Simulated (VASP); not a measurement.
# Ta2O5: excitons from the Bethe-Salpeter equation, part 2 of 2

Wanted: the lowest vertical excitons of Ta2O5 and its absorption. The cell has space group Pmmm. The start is a cell from a database of measured crystal structures.

VASP 6.6.1, plane waves and PAW; the level of theory is named at each step.

So far, lowest excitation (eV): step 5 (BSE, Tamm-Dancoff) 1.47.

## (6) Without the electron-hole attraction (continued)

The imaginary dielectric function has structure finer than the step of the table below, so its rows give means over 1 eV, whole bins alone (the curve runs from 0 to 25 eV). Peaks (eV: height): xx 4.8: 3.13, 6.4: 2.20, 7.2: 5.78, 7.6: 3.99; yy 4.0: 5.45, 4.6: 6.63, 6.2: 3.19; zz 3.0: 1.58, 3.9: 5.16, 6.1: 1.65, 7.2: 1.86, 8.4: 1.41.

From 4 filled and 4 empty bands alone, without any pair above OMEGAMAX = 25 eV, so strength is missing wherever others contribute; lines are broadened by CSHIFT, which also makes the tail under the first line. Table of imaginary dielectric function by photon energy; means over each step:

```
photon energy (eV)       xx       yy       zz
                 1   0.0136   0.0515   0.0170
                 2    0.146    0.429    0.142
                 3    0.548     1.67    0.918
                 4     1.00     3.79     2.48
                 5     2.35     2.97     1.28
                 6     1.45     2.18     1.30
                 7     2.94    0.919     1.12
                 8     2.38    0.118    0.946
                 9    0.134   0.0289    0.166
                10   0.0378   0.0152   0.0223
                11   0.0191  0.00960   0.0110
                12   0.0116  0.00662  0.00675
                13  0.00779  0.00480  0.00461
                14  0.00557  0.00363  0.00335
                15  0.00416  0.00282  0.00252
                16  0.00320  0.00225  0.00196
                17  0.00253  0.00182  0.00156
                18  0.00205  0.00150  0.00127
                19  0.00168  0.00125  0.00105
                20  0.00140  0.00105   8.7e-4
                21  0.00118   9.0e-4   7.4e-4
                22  0.00101   7.7e-4   6.3e-4
                23   8.6e-4   6.7e-4   5.4e-4
                24   7.5e-4   5.9e-4   4.9e-4
```

The lowest excitation lies at 1.752 eV, +287 meV against the Tamm-Dancoff singlet. Peak heights aren't converged with the mesh, least of all at the onset.

## (7) Independent quasiparticles

This step: BSE on G0W0 on LDA, independent quasiparticles; plane waves and PAW (Ta_sv_GW, O_GW) (VASP 6.6.1).

With LADDER and LHARTREE off the pairs don't interact at all, so the lowest line must equal the direct gap.

Input file INCAR:

```
SYSTEM = Ta2O5
PREC = Accurate
ENCUT = 440
ISMEAR = 0
SIGMA = 0.01
LREAL = .FALSE.
GGA = CA
NBANDS = 208
LASPH = .TRUE.
ALGO = BSE
NBANDSO = 4
NBANDSV = 4
OMEGAMAX = 25
NEDOS = 1000
CSHIFT = 0.1
PRECFOCK = Fast
LWAVE = .FALSE.
LCHARG = .FALSE.
ENCUTGW = 100
ANTIRES = 0
LADDER = .FALSE.
LHARTREE = .FALSE.
```

Input file POSCAR:

```
Ta2O5
1.0
    3.6770000000      0.0000000000      0.0000000000
    0.0000000000      3.8970000000      0.0000000000
    0.0000000000      0.0000000000      6.2170000000
Ta O
2 5
Direct
    0.5000000000      0.0000000000      0.5000000000
    0.0000000000      0.0000000000      0.0000000000
    0.0000000000      0.0000000000      0.3190000000
    0.0000000000      0.0000000000      0.6810000000
    0.5000000000      0.5000000000      0.5000000000
    0.5000000000      0.0000000000      0.0000000000
    0.0000000000      0.5000000000      0.0000000000
```

Input file KPOINTS:

```
Automatic mesh
0
Gamma
6 6 4
0 0 0
```

Potentials, in the order of the species: Ta_sv_GW and O_GW (LDA family, release 64).

Command:

```sh
$ mpirun -np 8 vasp_std
```

Run time: 11 s. Hardware: 8 MPI ranks of AMD EPYC 7R43, shared host; peak memory 2.7 GiB.

The imaginary dielectric function has structure finer than the step of the table below, so its rows give means over 1 eV, whole bins alone (the curve runs from 0 to 25 eV). Peaks (eV: height): xx 4.8: 3.21, 6.4: 2.26, 7.2: 5.74, 7.6: 3.82; yy 4.0: 5.56, 4.6: 6.56, 6.2: 3.10; zz 3.0: 1.78, 3.9: 5.09, 5.4: 2.01, 7.2: 1.81.

From 4 filled and 4 empty bands alone, without any pair above OMEGAMAX = 25 eV, so strength is missing wherever others contribute; lines are broadened by CSHIFT, which also makes the tail under the first line. Table of imaginary dielectric function by photon energy; means over each step:

```
photon energy (eV)       xx       yy       zz
                 1   0.0137   0.0519   0.0185
                 2    0.147    0.432    0.153
                 3    0.553     1.70     1.04
                 4     1.04     3.88     2.59
                 5     2.41     2.94     1.59
                 6     1.48     2.15     1.21
                 7     2.95    0.860     1.01
                 8     2.25    0.110    0.676
                 9    0.127   0.0281   0.0915
                10   0.0367   0.0148   0.0177
                11   0.0187  0.00944  0.00935
                12   0.0114  0.00652  0.00595
                13  0.00767  0.00475  0.00413
                14  0.00548  0.00359  0.00302
                15  0.00411  0.00279  0.00230
                16  0.00317  0.00223  0.00180
                17  0.00251  0.00181  0.00145
                18  0.00203  0.00149  0.00118
                19  0.00166  0.00123   9.8e-4
                20  0.00139  0.00104   8.2e-4
                21  0.00116   8.8e-4   7.0e-4
                22   1.0e-3   7.6e-4   6.0e-4
                23   8.5e-4   6.6e-4   5.0e-4
                24   7.4e-4   5.9e-4   4.4e-4
```

The lowest excitation lies at 1.752 eV, +287 meV against the Tamm-Dancoff singlet. Peak heights aren't converged with the mesh, least of all at the onset.

## (8) Summary

This step: BSE on G0W0 on LDA; plane waves and PAW (VASP 6.6.1).

No new run; the numbers come from the runs before.

Cost is wall time times ranks on a shared host, for this step alone, without the steps before it. Excitations by level:

```
                               level  first excitation (eV)  cost (core minutes)
                   BSE, Tamm-Dancoff                  1.465                 5.87
without the electron-hole attraction                  1.752                    4
          independent quasiparticles                  1.752                 1.41
```

## (9) Outcome

| Property | Result |
| --- | --- |
| BSE, Tamm-Dancoff | lowest vertical excitation 1.465 eV; direct gap 1.752 eV |
| without the electron-hole attraction | lowest vertical excitation 1.752 eV; direct gap 1.752 eV |
| independent quasiparticles | lowest vertical excitation 1.752 eV; direct gap 1.752 eV |

The Bethe-Salpeter equation puts the lowest vertical singlet excitation at 1.465 eV, 0.29 eV below the direct gap of 1.752 eV; the states within 10 meV of it carry 100 % of the strength of the strongest such group among the lowest 40 states. The attraction moves the centre of weight of eps2 xx over the computed range by -0.64 eV against the run without the attraction, a shift that holds the same mesh error. The binding energy was not obtained: in a well-screened crystal the exciton spreads over many cells, and on this mesh its distance from the gap is set by the mesh and is far too large. On such a mesh the heights of single peaks aren't converged either. Bands, response cutoff and mesh of the GW step weren't tested in this session. Only vertical pairs enter; the least gap on the mesh is indirect, 1.523 eV, and its phonon-assisted absorption is absent. Only the bands set by NBANDSO and NBANDSV form pairs, and any pair above OMEGAMAX = 25 eV is dropped, so the spectrum is that of this window; the window can cut degenerate bands, and the ratio of directions in the curves is that of the window, not of the crystal. VASP warned in the GW step that its automatic frequency mesh may not suit quasiparticle energies. Spin-orbit coupling is left out; with Ta in the cell it can split or shift band edges, by an amount that depends on which atoms form them and isn't tested here. The given cell is kept, although it stands at -5.3 GPa at LDA and ENCUT = 440 eV, which holds the mismatch of the given cell with this functional and any basis-set error. The atoms weren't relaxed and carry forces of up to 0.83 eV/Å at LDA in the first static run, so the numbers belong to the given coordinates, and a relaxation would change them. Not tabulated here, as repeats of values shown or as unfit to read for their mesh, reference level or band range: eps2 curves (empty bands); eps1 curves and static values (BSE, empty bands, independent quasiparticles, without the electron-hole attraction); exciton binding energies (BSE); line lists of runs without attraction (independent quasiparticles, without the electron-hole attraction).

## A fault in the set-up: too few frequencies

The run discussed here is from an earlier part, so its input isn't shown above.

Before these numbers are used, one warning in the log of the G0W0 run needs an answer:

```text
 -----------------------------------------------------------------------------
|                                                                             |
|           W    W    AA    RRRRR   N    N  II  N    N   GGGG   !!!           |
|           W    W   A  A   R    R  NN   N  II  NN   N  G    G  !!!           |
|           W    W  A    A  R    R  N N  N  II  N N  N  G       !!!           |
|           W WW W  AAAAAA  RRRRR   N  N N  II  N  N N  G  GGG   !            |
|           WW  WW  A    A  R   R   N   NN  II  N   NN  G    G                |
|           W    W  A    A  R    R  N    N  II  N    N   GGGG   !!!           |
|                                                                             |
|     Automatic setting of frequency mesh for GW failed. Frequency mesh       |
|     properly not suitable for determining QP energies. Consider             |
|     increasing number of kpoints.                                           |
|                                                                             |
 -----------------------------------------------------------------------------
```

NOMEGA = 48 has to cover frequencies up to 406 eV, and near 10 eV its points are 0.90 eV apart. Its first step, 1.05 eV, is too large beside a starting gap of 0.11 eV. The warning suggests more k points, but the grid itself can be refined on the same mesh. A coarse grid also brings a wide broadening, because the default CSHIFT goes as OMEGAMAX/NOMEGA, and that shifts the quasiparticle levels.

The cure is more frequencies, with the end of the grid's dense part (OMEGAMAX) set by hand. CSHIFT is fixed as well, or the broadening would change with every grid. After a fresh ground state and empty bands, the GW step runs with these changes:

```diff
-NOMEGA = 48
+NOMEGA = 768
+MAXMEM = 1400
+OMEGAMAX = 30
+CSHIFT = 0.2
```

MAXMEM only caps each rank's memory. All runs of the test:

| run | NOMEGA | OMEGAMAX (eV) | CSHIFT (eV) | spacing near 10 eV (eV) | grid warning | gap (eV) | wall time |
| --- | --- | --- | --- | --- | --- | --- | --- |
| first run | 48 | default | default | 0.90 | yes | 1.523 | 77 min |
| the same again | 48 | default | default | 0.90 | yes | 1.524 | 27 min |
| test | 192 | 30 | 0.4 | 0.12 | yes | 1.227 | 29 min |
| test | 192 | 30 | 0.2 | 0.12 | yes | 1.194 | 20 min |
| test | 384 | 30 | 0.2 | 0.06 | yes | 1.188 | 25 min |
| rerun | 768 | 30 | 0.2 | 0.04 | no | 1.182 | 25 min |
| test | 768 | 30 | 0.1 | 0.04 | no | 1.164 | 29 min |

Doubling the grid from 384 to 768 points moves the gap by 7 meV, and the warning is gone. Halving the broadening from 0.4 to 0.2 eV moves it by 32 meV, and halving it again by 18 meV. So the frequency integration is now good to about 0.05 eV. Differences are taken before rounding. The first run was on 8 MPI ranks of AMD EPYC 7R43 (Zen 3), shared host. The new runs used another build of VASP 6.6.1, on 26 MPI ranks of AMD EPYC (Zen 4) in a virtual machine, shared host.

The Bethe-Salpeter steps read the quasiparticle levels and the screening, so they were run again on the new ones:

| step | lowest excitation, first (eV) | rerun (eV) | below the direct gap, first (eV) | below it, rerun (eV) | wall time |
| --- | --- | --- | --- | --- | --- |
| BSE, Tamm-Dancoff | 1.465 | 1.118 | 0.287 | 0.251 | 44 s → 13 s |
| without the electron-hole attraction | 1.752 | 1.369 | 0.000 | 0.000 | 30 s → 9.3 s |
| independent quasiparticles | 1.752 | 1.369 | 0.000 | 0.000 | 11 s → 5 s |

The quasiparticle gap on this mesh is 1.18 eV, not 1.52 eV: the first grid put it 0.34 eV (29 %) too high. The smallest direct gap goes from 1.75 to 1.37 eV. Any other number above that rests on the quasiparticle levels is still that of the coarse grid. The reruns keep the bands, response cutoff and k mesh of the first, so they say nothing about convergence in those.

[Lines on the potential files, build, host, timing and source positions are cut from VASP's logs without a mark.]

[Logs are printed without paths, hosts, clocks, repeated set-up lines and the standing remarks that a program may print on its own settings, such as how far it seeks lower states.]

[Hosts, paths, dates, database ids (printed as entryN), source tags and the programs' standing remarks are cut or masked in the printed files.]

[Pressures printed for these runs are not shown converged in the cutoff: they can be off by several GPa and have the wrong sign.]

[In band tables of VASP the shares of atoms and orbitals are scaled to a sum of 1 inside the atoms' spheres.]
